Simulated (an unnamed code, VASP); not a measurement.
# Cross-check of W2N between VASP and the unnamed code, part 2 of 2

Aim: how closely do two programs agree when they are given the same cell, functional and k mesh? The cell is taken from a series of runs on this material, whose earlier steps may have relaxed, scaled, displaced or heated it; both programs get it as it stands.

VASP 6.6.1 and the unnamed code.

So far: The structure; VASP: zone-centre phonons, PBE.

### Step 3. The unnamed code: zone-centre phonons, PBE

Level of this step: the unnamed code beside VASP: Kohn-Sham DFT, plane waves, PBE (unnamed code).

The unnamed code runs on its PAW soft_1 files.

The same cell, functional, mesh and smearing now go to the unnamed code, which takes its cutoff from its data sets.

File input.yaml:

```yaml
crystal:
  lattice:
    - [2.8074703605, 0.0, 0.0]
    - [-1.4037351803, 2.4072679729, 0.0]
    - [0.0, 0.0, 29.6237063742]
  atoms:
    - { symbol: "N", position: [0.0, 0.0, 0.3375674831] }
    - { symbol: W, position: [0.3342599345, 0.668519869, 0.3863411911] }
    - { symbol: W, position: [0.6657400655, 0.331480131, 0.2887937751] }
  periodic: [true, true, false]
kpoints:
  mp_grid: { grid: [18, 18, 1] }
hamiltonian:
  xc: pbe
  pseudopotentials: { kind: paw, paw: { folder: soft_1 } }
scf:
  occupations: { method: methfessel_paxton, width: 0.2 }
output:
  eigenvalues: true
phonons:
  method: dfpt
```

The run is started by

```sh
dft run input.yaml --threads 4 --pin off --max-ram 16384MiB --backend cpu --events-out ev --progress --plain --runs-dir out
```

Numbers of over 12 decimals in the logs are rounded to 6 here.

The log of the run:

```text
Warning: crystal.symmetry: narrowed to the stabiliser of the run's FFT grids — unitary ops 4 → 2. A phonons.method: dfpt run fills in the rows of the dynamical matrix that it does not solve by its symmetry operations, which is exact only for operations that map its FFT grids onto themselves: filled in by any other, the frequencies could depend on the order in which like atoms are typed, or, by more than the grids' own error, on where the crystal sits among the grids' points. Excluded: 2 operations. The run can therefore solve more perturbations, solve them on more k-points, or both, and cost more. [rest of the remark cut]
Engine: dft, aarch64-unknown-linux-gnu
Pseudopotentials: kind: paw
Pseudopotential: N, paw, valence charge 5, recommended cutoff 420 eV (normal), soft_1/N.paw
Pseudopotential: W, paw, valence charge 14, recommended cutoff 420 eV (normal), soft_1/W.paw
Functional definition: PBE
  parameter kappa = 0.804
  parameter beta = 0.066725
  exchange = pbe_x(kappa = kappa, mu = beta*pi^2/3)
  correlation = pbe_c(beta = beta)
Crystal: 3 atoms, lattice volume = 200.207 Å³
Basis set: ecut = 420 eV, 3947 PW (Γ), exchange–correlation on 40×40×400 points (8 copies of the dense FFT grid, shifted against one another)
Bands: 21, of which v1, the nominal top of the filled ones, is band 17 counted from 1 (16 counted from 0)
Symmetry: 4 space group operations
k-points: 91 of 324 (irreducible under 2 space group operations, time reversal used)
Non-local potential: N, projectors of the file, l = 0: 2, l = 1: 2, l = 2: 1
Non-local potential: W, projectors of the file, l = 0: 3, l = 1: 2, l = 2: 2, l = 3: 1
PAW form: soft (Blöchl's): semilocal exchange-correlation on the pseudo side does not see the compensation charge
PAW one-centre angular grid: N, 110 points (default); XC on 64 Gauss nodes
PAW one-centre angular grid: W, 590 points (default); XC on 64 Gauss nodes
Initial density: superposition of atomic densities (neutral atoms: chi_scale 0, normalization atom)
Initial wavefunctions: pseudopotential atomic-orbital guess
Functional: x = pbe(κ = 0.804, μ = 0.219515), c = pbe(β = 0.066725)
SCF iter   1: F=—  HF=-21154.826011 eV  |F-HF|=—  |Δ(HF+E_count)|=         —  Δρ=5.44e-2  dr2=7.93e0  ethr=3.10e-3  ⟨swp⟩=11.7  Hψ=15832  notcnv=0
preconditioner: auto → LDOS  [metal: Δε(μ)=0.038 eV  Ē_g=8.243 eV  σ=0.200 eV  W_gap=0.16  n_scr=18 (ndim 8)  ℏωp=10.8 eV  f_vac=0.738  D(μ)=2.00/eV (n_scr^D=12)  β→1.0]
SCF iter   2: F=—  HF=-21153.221957 eV  |F-HF|=—  |Δ(HF+E_count)|=    1.60e0  S|Δr|=    0.00e0  Δρ=2.63e-2  dr2=1.07e0  ethr=3.10e-3  ⟨swp⟩=4.2  Hψ=6362  notcnv=0  defer=22
SCF iter   3: F=—  HF=-21152.957663 eV  |F-HF|=—  |Δ(HF+E_count)|=   2.64e-1  S|Δr|=    0.00e0  Δρ=4.05e-3  dr2=3.47e-2  ethr=3.10e-3  ⟨swp⟩=3.3  Hψ=4939  notcnv=0
SCF iter   4: F=—  HF=-21152.961515 eV  |F-HF|=—  |Δ(HF+E_count)|=   3.85e-3  S|Δr|=    0.00e0  Δρ=1.52e-3  dr2=7.80e-3  ethr=1.05e-4  ⟨swp⟩=3.3  Hψ=4234  notcnv=0
SCF iter   5: F=—  HF=-21152.959853 eV  |F-HF|=—  |Δ(HF+E_count)|=   1.66e-3  S|Δr|=    0.00e0  Δρ=4.56e-4  dr2=2.99e-4  ethr=2.36e-5  ⟨swp⟩=3.7  Hψ=4363  notcnv=0
SCF iter   6: F=—  HF=-21152.959995 eV  |F-HF|=—  |Δ(HF+E_count)|=   1.42e-4  S|Δr|=    0.00e0  Δρ=1.38e-4  dr2=5.97e-5  ethr=9.05e-7  ⟨swp⟩=4.0  Hψ=4883  notcnv=0
SCF iter   7: F=—  HF=-21152.959997 eV  |F-HF|=—  |Δ(HF+E_count)|=   1.51e-6  S|Δr|=    0.00e0  Δρ=4.28e-5  dr2=5.83e-6  ethr=1.81e-7  ⟨swp⟩=3.9  Hψ=3931  notcnv=0
SCF iter   8: F=—  HF=-21152.959999 eV  |F-HF|=—  |Δ(HF+E_count)|=   2.50e-6  S|Δr|=    0.00e0  Δρ=1.18e-5  dr2=3.76e-7  ethr=1.77e-8  ⟨swp⟩=3.6  Hψ=4546  notcnv=0
SCF iter   9: F=—  HF=-21152.959978 eV  |F-HF|=—  |Δ(HF+E_count)|=   2.16e-5  S|Δr|=    0.00e0  Δρ=2.96e-6  dr2=3.19e-8  ethr=1.14e-9  ⟨swp⟩=4.1  Hψ=4113  notcnv=0
SCF iter  10: F=—  HF=-21152.959978 eV  |F-HF|=—  |Δ(HF+E_count)|=   2.16e-8  S|Δr|=    0.00e0  Δρ=5.40e-7  dr2=4.47e-10  ethr=9.67e-11  ⟨swp⟩=3.8  Hψ=4400  notcnv=0
SCF iter  11: F=—  HF=-21152.959978 eV  |F-HF|=—  |Δ(HF+E_count)|=   4.32e-9  S|Δr|=    0.00e0  Δρ=1.07e-7  dr2=2.00e-11  ethr=1.36e-12  ⟨swp⟩=4.7  Hψ=5259  notcnv=0
SCF iter  12: F=-21152.959978 eV  HF=-21152.959978 eV  |F-HF|=2.91e-11  |Δ(HF+E_count)|=  2.87e-10  S|Δr|=    0.00e0  Δρ=2.60e-8  dr2=1.26e-12  ethr=1.00e-12  ⟨swp⟩=15.6  Hψ=16157  notcnv=0
SCF 1 converged in 12 iterations: F = -21152.959978 eV  dr2 = 1.26e-12
  greatest PAW one-centre occupation: 0.999 electrons in one spin orbital (limit 2), on the W atom at site 2 (counted from 0), in its partial waves of l = 0
DFPT response loops at Γ: preconditioner auto → none (partly filled bands, converged f_vac=0.740); β = 0.50; Broyden in place of MSR1
SCF converged after 12 iterations
Stability not checked: this state was not tested for a lower state beside it, because cold or Methfessel-Paxton smearing, or corrected tetrahedra, fill the levels in a way that the test cannot read (fill_not_monotonic; see scf.lower_state_search)
Free energy (F): -21152.959978 eV
Harris-Foulkes:  -21152.959978 eV  (|F-HF|=2.91e-11)
Internal energy: -21152.961661 eV  (E = F + TS)
E sigma→0 (E₀):  -21152.960399 eV
Entropy (-TS):   0.001683 eV (0.561 meV/atom)
Fermi energy:    -5.281214 eV
--- Per-component energies (eV) ---
  E_band       = -1032.533142
  E_kinetic    = 969.000965
  E_local      = -85588.583399  (includes V_loc(G=0)·N_el)
  E_nonlocal   = -15.232318
  E_hartree    = 42240.155647
  E_xc         = -591.572297
  E_vxc        = -533.755602  (∫ρ·V_xc dr)
  E_paw        = -17283.282641  (= ΣΔE_a)
  E_vpaw       = -344.275065  (= ΣTr[D̂ρ^β])
  E_aug_tail   = 0.001108  (compensation charges beyond the density's cutoff)
  E_ewald      = 39116.551273
  E_smearing   = 0.001683  (= −TS)
  E_closure    = -0.000000  (closes the sum)
  Σ components = -21152.959978   (vs F -21152.959978, Δ=0.00e0)
--- Band table (eV; the first three rows and the last of 91) ---
  k-point 0: bands = [... 13 lower, -6.7090, -6.5464, -6.4191, -6.3284, -6.1908, -4.7060, -4.5201, -3.7426]
  k-point 1: bands = [... 13 lower, -6.8843, -6.6118, -6.5192, -6.2991, -5.9059, -4.7415, -4.6772, -3.6603]
  k-point 2: bands = [... 13 lower, -7.4683, -6.7286, -6.4118, -5.9437, -5.7106, -4.9225, -4.7498, -3.5108]
  k-point 90: bands = [... 13 lower, -7.2257, -7.0749, -6.6173, -5.1085, -4.0621, -3.6079, -2.2184, -2.0896]
--- Phonons (Γ-DFPT): 9 representative perturbations + reference, on 91 of 324 k-points (Σ response iterations 52) ---
  ASR residual: 6.055e-5 → 0.000e0 eV/Å²; symmetrization residual: 1.385e-5 eV/Å²
  The last average, over the group as it would stand without the narrowing to the FFT grids, took up to 2.746e-6 eV/Å² of the zone centre's force constants
  ASR residual per site (eV/Å²): 4.19e-5 6.06e-5 5.76e-5
  Γ frequencies (cm⁻¹): 0.00 0.00 0.00 85.93 88.81 142.55 296.27 297.25 579.47
  non-analytic LO–TO correction: not included (Born effective charges unavailable; polar crystals: no LO–TO splitting at Γ)
```

Wall time 2.3 min (4 threads of Arm Neoverse V1, shared host); peak memory 1.3 GiB.

Reading the cycles: dr2 is the Hartree energy of the density residual (eV), the measure of convergence; HF is the Harris–Foulkes estimate of the energy, which meets the free energy F at convergence.

### Step 4. Differences

Known differences besides the potentials themselves: the unnamed code cuts the interaction across the vacuum, VASP repeats the sheet with a dipole correction (LDIPOL); the data sets hold 33 valence electrons in the unnamed code (on its PAW soft_1 files) and 17 in VASP; the cutoff is 420 eV in the unnamed code and 600 eV in VASP. Total energies have different zeros and are not compared.

Both answers:

```
                              quantity  unnamed  VASP  difference
frequency 1 of the sorted lists (cm⁻¹)     0.0  -39.1       +39.1
```

That frequency is where the two lists differ most. Here are all the zone-centre modes by rising frequency (cm⁻¹; imaginary ones negative). Three are rigid translations and should lie at zero:

```
program                                                     modes
 unnamed    0.0, 0.0, 0.0, 85.9, 88.8, 142.6, 296.3, 297.2, 579.5
   VASP  -39.1, -0.2, 0.0, 88.1, 90.9, 144.7, 310.0, 310.1, 544.8
```

Not compared: the zone-centre modes one by one (VASP has an acoustic mode far from zero). Where the cell holds vacuum, a pressure given here is an average over it and none of the material.

### Step 5. Other set-ups

Further runs change the set-up of one program: the unnamed code's method, potentials or start, or VASP's data sets, cutoff or form of LDA. The table gives that difference for each run.

```
                               run  frequency 1 of the sorted lists (cm⁻¹)
                          as above                                      39
VASP with the data sets N and W_sv                                     480
```

### Step 6. Summary of results

| Item | Value |
| --- | --- |
| difference in frequency 1 of the sorted lists (zone-centre phonons, PBE) | 39 cm⁻¹ |

The difference in frequency 1 of the sorted lists is 39 cm⁻¹ (zone-centre phonons, PBE). The data sets hold unlike numbers of valence electrons (33 in the unnamed code and 17 in VASP), so part of the differences may come from the potentials. Zone-centre phonons, PBE, VASP with the data sets N and W_sv: the difference in frequency 1 of the sorted lists goes from 39 to 480 cm⁻¹. Such differences can come from data sets, numerical settings and the points named under the comparisons, not from the functional's error against experiment.

### Rerun: the dipole correction in a response run

The main run discussed here is from an earlier part, so its input isn't shown above.

The input of VASP's phonon run of W2N at PBE with N + W combines linear response (IBRION = 8) with the dipole correction (LDIPOL). VASP doesn't warn of that, but in this version the combination can spoil the modes that move atoms along the normal. The modes show it: a free slab can be moved in any direction at no cost, so three of them must be zero, yet only two lie within 10 cm⁻¹ of zero.

The rerun leaves the dipole correction out. Changes to INCAR:

```diff
-LDIPOL = .TRUE.
-IDIPOL = 3
-DIPOL = 0.5 0.5 0.338
-LVHAR = .TRUE.
-KPAR = 2
+KPAR = 4
```

KPAR shares the k points among the ranks. Before and after:

| run | LDIPOL |
| --- | --- |
| first run | on |
| rerun | off |
| finite displacements | on |

The modes in cm⁻¹, with imaginary ones negative and each column sorted, so that a row need not be the same vibration throughout:

| no. | first run | rerun | finite displacements | unnamed code, unchanged |
| --- | --- | --- | --- | --- |
| 1 | -39.1 | -0.2 | 0.0 | 0.0 |
| 2 | -0.2 | -0.1 | 0.0 | 0.0 |
| 3 | 0.0 | 0.0 | 0.0 | 0.0 |
| 4 | 88.1 | 88.1 | 88.1 | 85.9 |
| 5 | 90.9 | 90.9 | 90.8 | 88.8 |
| 6 | 144.7 | 144.7 | 144.7 | 142.6 |
| 7 | 310.0 | 310.0 | 309.6 | 296.3 |
| 8 | 310.1 | 310.1 | 309.8 | 297.2 |
| 9 | 544.8 | 594.4 | 594.6 | 579.5 |

Finite displacements (IBRION = 6) are an independent check, and do work with the dipole correction. Row by row, the rerun and that check differ by at most 0.4 cm⁻¹. The first run was on 2 MPI ranks of Intel Xeon 6975P-C (Granite Rapids), shared host. The new runs used another build of VASP 6.6.1, on 4 MPI ranks of AMD EPYC (Zen 3) in a virtual machine, shared host.

The same test was made on these other runs of the study (modes are numbered from the lowest):

| run | quantity | first | rerun |
| --- | --- | --- | --- |
| PBE phonon run, N + W_sv | mode 1 (cm⁻¹) | -479.7 | -0.3 |
|  | mode 9 (cm⁻¹) | 518.8 | 585.5 |

The run with the data sets N and W_sv had the dipole correction on too, so the difference in frequency given for it above doesn't measure what the data sets change. Row by row, its rerun and the unnamed code differ by at most 6.1 cm⁻¹.

Row by row, the first run and the rerun differ most at no. 1 (-39.1 against -0.2 cm⁻¹) and no. 9 (544.8 against 594.4 cm⁻¹). Row by row, the rerun and the unnamed code differ most at no. 7 (310.0 against 296.3 cm⁻¹), no. 8 (310.1 against 297.2 cm⁻¹) and no. 9 (594.4 against 579.5 cm⁻¹). The new values replace the first ones. Whatever else rests on the first run is still printed as it gave it, and may be off too.

[Lines on the potential files, build, host, timing and source positions are cut from VASP's logs without a mark.]

[Logs are printed without paths, hosts, clocks, repeated set-up lines and the standing remarks that a program may print on its own settings, such as how far it seeks lower states.]

[Hosts, paths, dates, database ids (printed as entryN), source tags and the programs' standing remarks are cut or masked in the printed files.]

[VASP runs that did not converge can be left out without a line of their own.]
